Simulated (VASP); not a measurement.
Runs of VASP 6.6.1 on Si3Ge. It takes space group P6/mmm (No. 191, hexagonal). The conventional cell has a = 2.715 Å, b = 2.715 Å, c = 10.111 Å, α = 90.00°, β = 90.00°, γ = 120.00°. Around Si (site symmetry 6/mmm) lie 8 Si at 2.46 to 2.72 Å. Around Si (site symmetry 6mm) lie 7 Si at 2.46 to 2.72 Å and 1 Ge at 2.59 Å. Around Ge (site symmetry 6/mmm) lie 2 Si at 2.59 Å and 6 Ge at 2.71 to 2.72 Å. The cell was built by a generator and needn't be a form met in nature.

```csv
task,level,potentials or basis,spin,cell,k mesh,cutoff (eV),smearing,pressure (GPa),relaxed volume (Å³/atom),largest force (eV/Å)
relaxation of cell and atoms,PBE,"VASP PAW PBE potentials, release 64 (Si, Ge_d)",off,relaxed,11 × 11 × 3,600,gaussian 0.05 eV,0.0,(b),0.01
single point,vdW-DF2,"VASP PAW PBE potentials, release 64 (Si, Ge)","SOC, no magnetisation",volume scaled by 0.92,8 × 8 × 3,500,gaussian 0.1 eV,20.2,-,0.07
single point,PBE,"VASP PAW PBE potentials, release 64 (Si, Ge_d)",off,as given,11 × 11 × 3,520,fermi-dirac 0.05 eV,0.4,-,0.01
relaxation of cell and atoms,RPBE,"VASP PAW PBE potentials, release 64 (Si, Ge_d)",off,relaxed,11 × 11 × 3,600,gaussian 0.05 eV,0.0,(a),-
```

Task: Fill in the values left out.

Result: (a) 16.42; (b) 16.19.

Caveats: the PAW data sets were made with another functional, which shifts forces and pressure a little (some runs).

The runs don't all hold the same shells in valence.

Wall times with 4 atoms in the input: PBE single point, 35 s; PBE cell relaxation, 1.7 min; RPBE cell relaxation, 2.5 min; vdW-DF2 single point with spin-orbit coupling, 7.1 min. They ran on one MPI rank of Intel Xeon Platinum 8259CL (Skylake/Cascade Lake). This isn't a like-for-like benchmark. The hosts were shared with other jobs.

A second look at the settings:

There is a warning in the output of some of the VASP runs behind these results:

```
Your highest band is occupied at some k-points! Unless you are
performing a calculation for an insulator or semiconductor, without
unoccupied bands, you have included TOO FEW BANDS!! Please increase
the parameter NBANDS in file INCAR to ensure that the highest band
is unoccupied at all k-points. It is always recommended to include
a few unoccupied bands to accelerate the convergence of
molecular-dynamics runs (even for insulators or semiconductors),
since the presence of unoccupied bands improves wavefunction
prediction and helps to suppress 'band-crossings'.
```

With so few bands the highest one wasn't always empty. A run without an empty band can't tell whether further states should be occupied, and if they should, its results are off.

The runs in the next table were repeated with the change shown and all else as before. The warning no longer appears. No other runs are compared here.

| run | change | quantity | first run | second run |
| --- | --- | --- | --- | --- |
| Si3Ge, RPBE, 11×11×3 mesh | NBANDS default → 24 | relaxed volume per atom (Å³) | 16.42 | 16.42 |
| Si3Ge, PBE, 11×11×3 mesh | NBANDS default → 24 | relaxed volume per atom (Å³) | 16.19 | 16.19 |

The values in the table hardly move, which could only be known by checking.

All runs used VASP 6.6.1, the later ones in a build with local bug fixes. The second runs took 74 s to 176 s each on one core of an Intel Xeon, on a shared host.

One of the runs was launched with `mpirun -np 1 vasp_std > vasp.out`.
